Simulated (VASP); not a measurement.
# HfS2: G0W0 gap of a sheet against vacuum, part 4 of 5

How does the G0W0 gap of a single sheet of HfS2 depend on the vacuum between its repeats?

VASP 6.6.1, plane waves and PAW; the level of theory is named at each step.

So far, quasiparticle gap on the mesh (eV): step 5 (G0W0, box 11 Å, bands in the sums 312) 3.38. Also gap on the k-mesh (eV): step 4 (empty bands, box 11 Å) 1.78.

### Step 8. G0W0, box 12.5 Å, bands in the sums 352, height 12.5

This step: G0W0 on PBE; plane waves and PAW (Hf_sv_GW, S_GW) (VASP 6.6.1).

G0W0 in the taller cell, at the same response cutoff, frequencies and mesh.

File INCAR:

```
SYSTEM = HfS2
PREC = Accurate
ENCUT = 330
ISMEAR = 0
SIGMA = 0.01
LREAL = .FALSE.
GGA = PE
NBANDS = 352
LASPH = .TRUE.
ALGO = EVGW0
NELMGW = 1
ENCUTGW = 90
NOMEGA = 48
PRECFOCK = Fast
NBANDSGW = 24
LWAVE = .FALSE.
LCHARG = .FALSE.
```

File POSCAR:

```
HfS2
1.0
    4.0792851200      0.0000000000      0.0000000000
   -2.0396425600      3.5327645432      0.0000000000
    0.0000000000      0.0000000000     12.5000000000
Hf S
1 2
Direct
    0.0000000000      0.0000000000      0.5000000000
    0.3333333333      0.6666666667      0.5974063691
    0.6666666667      0.3333333333      0.4025936309
```

File KPOINTS:

```
Automatic mesh
0
Gamma
9 9 1
0 0 0
```

The projector-augmented-wave data sets are Hf_sv_GW and S_GW (PBE family, release 64).

On the command line:

```console
$ mpirun -np 8 vasp_std
```

Log:

```text
[banner, memory and clock lines left out]
running    8 mpi-ranks, on    1 nodes
[...]
[... a notice as in an earlier step ...]

 [... a notice as in an earlier step ...]

 LDA part: xc-table for (Slater+PW92), standard interpolation
 found WAVECAR, reading the header
 POSCAR, INCAR and KPOINTS ok, starting setup
[...]
reading WAVECAR
 the WAVECAR file was read successfully
 initial charge from wavefunction
 available memory per node:     78.48 GB, setting MAXMEM to     80365

 The Fermi energy was updated, please check that it is located mid-gap
 values below the HOMO (VB) or above the LUMO (CB) will cause erroneous energies
 E-fermi :  -1.4041

 calculate exact exchange contribution
 the WAVEDER file was read successfully
 [... a notice as in an earlier step ...]

energies w=
    0.000    0.000    0.914    0.000    1.824    0.000    2.727    0.000
    3.620    0.000    4.501    0.000    5.367    0.000    6.219    0.000
    7.056    0.000    7.877    0.000    8.683    0.000    9.477    0.000
[...]
total number of BLAS operations      11082.65 Gflops
NQ=   8    0.3333    0.1111    0.0000,
|.........|.........|.........|.........|.........|.........|.........|.........
 performed      13546000 updates of chi_q(r,r)
 total number of BLAS operations      13105.84 Gflops
NQ=   9    0.4444    0.1111    0.0000,
|.........|.........|.........|.........|.........|.........|.........|.........
 performed      15271000 updates of chi_q(r,r)
 total number of BLAS operations      14777.47 Gflops
NQ=  10    0.2222    0.2222    0.0000,
|.........|.........|.........|.........|.........|.........|.........|.........
 performed      16996000 updates of chi_q(r,r)
 total number of BLAS operations      16458.72 Gflops
NQ=  11    0.3333    0.2222    0.0000,
|.........|.........|.........|.........|.........|.........|.........|.........
 performed      19025000 updates of chi_q(r,r)
 total number of BLAS operations      18504.90 Gflops
NQ=  12    0.3333    0.3333    0.0000,
|.........|.........|.........|.........|.........|.........|.........|.........
 performed      20074000 updates of chi_q(r,r)
 total number of BLAS operations      19611.31 Gflops
 resolving degeneracies of screened two electron integrals

 calculate QP shifts <psi_nk| G(iteration)W_0 |psi_nk>: iteration 1
 entering main loop
```

Elapsed: 6.8 min, on 8 MPI ranks of AMD EPYC 7R43, shared host; peak memory 3.7 GiB; 51 min of CPU time.

OUTCAR, selected parts (step 8):

```text
 QP shifts <psi_nk| G(iteration)W_0 |psi_nk>: iteration 1
 for sc-GW calculations column KS-energies equals QP-energies in previous step
 and V_xc(KS)=  KS-energies - (<T + V_ion + V_H > + <T+V_H+V_ion>^1  + <V_x>^1)
 k-point   1 :       0.0000    0.0000    0.0000
  band No.  KS-energies  QP-energies   sigma(KS)   V_xc(KS)     V^pw_x(r,r')   Z            occupation Imag(sigma)
    ...
      9      -5.2081      -6.1920     -13.0814     -11.7559     -15.6054       0.7423       2.0000       0.6746
     10      -2.6477      -3.3851     -14.2570     -13.2776     -15.7019       0.7529       2.0000       0.2926
     11      -2.6477      -3.3851     -14.2570     -13.2776     -15.7019       0.7529       2.0000       0.2926
     12      -2.6184      -3.4613     -13.0130     -11.8856     -14.6444       0.7476       2.0000       0.3684
     13      -0.5159       0.3749     -11.2698     -12.4440      -7.3428       0.7586       0.0000      -0.3953
     14      -0.5159       0.3749     -11.2698     -12.4440      -7.3428       0.7586       0.0000      -0.3953
     15       0.2395       0.9408     -10.3448     -11.2766      -6.2374       0.7527       0.0000      -0.4682
     16       2.9062       3.3113      -5.2376      -5.7227      -2.6071       0.8351       0.0000      -0.3414
    ...

[... 1 part as in an earlier step ...]

[... 2 further parts left out ...]
[key lines of the parts left out:]
E-fermi :  -1.4041
```

The gap is now 3.430 eV, +53 meV against the lowest cell. Of the change against the lowest cell, +1 meV is already in the starting gap. The sheet keeps a typed, unrelaxed lattice constant, and the Coulomb interaction between its repeats isn't cut. Spin-orbit coupling is left out. VASP warns that the automatic setting of its frequency mesh failed and advises more k points, so the value is in doubt.

(Continued.)

[Lines on the potential files, build, host, timing and source positions are cut from VASP's logs without a mark.]

[Logs are printed without paths, hosts, clocks, repeated set-up lines and the standing remarks that a program may print on its own settings, such as how far it seeks lower states.]

[Hosts, paths, dates, database ids (printed as entryN), source tags and the programs' standing remarks are cut or masked in the printed files.]

[Pressures printed for these runs are not shown converged in the cutoff: they can be off by several GPa and have the wrong sign.]

[In band tables of VASP the shares of atoms and orbitals are scaled to a sum of 1 inside the atoms' spheres.]
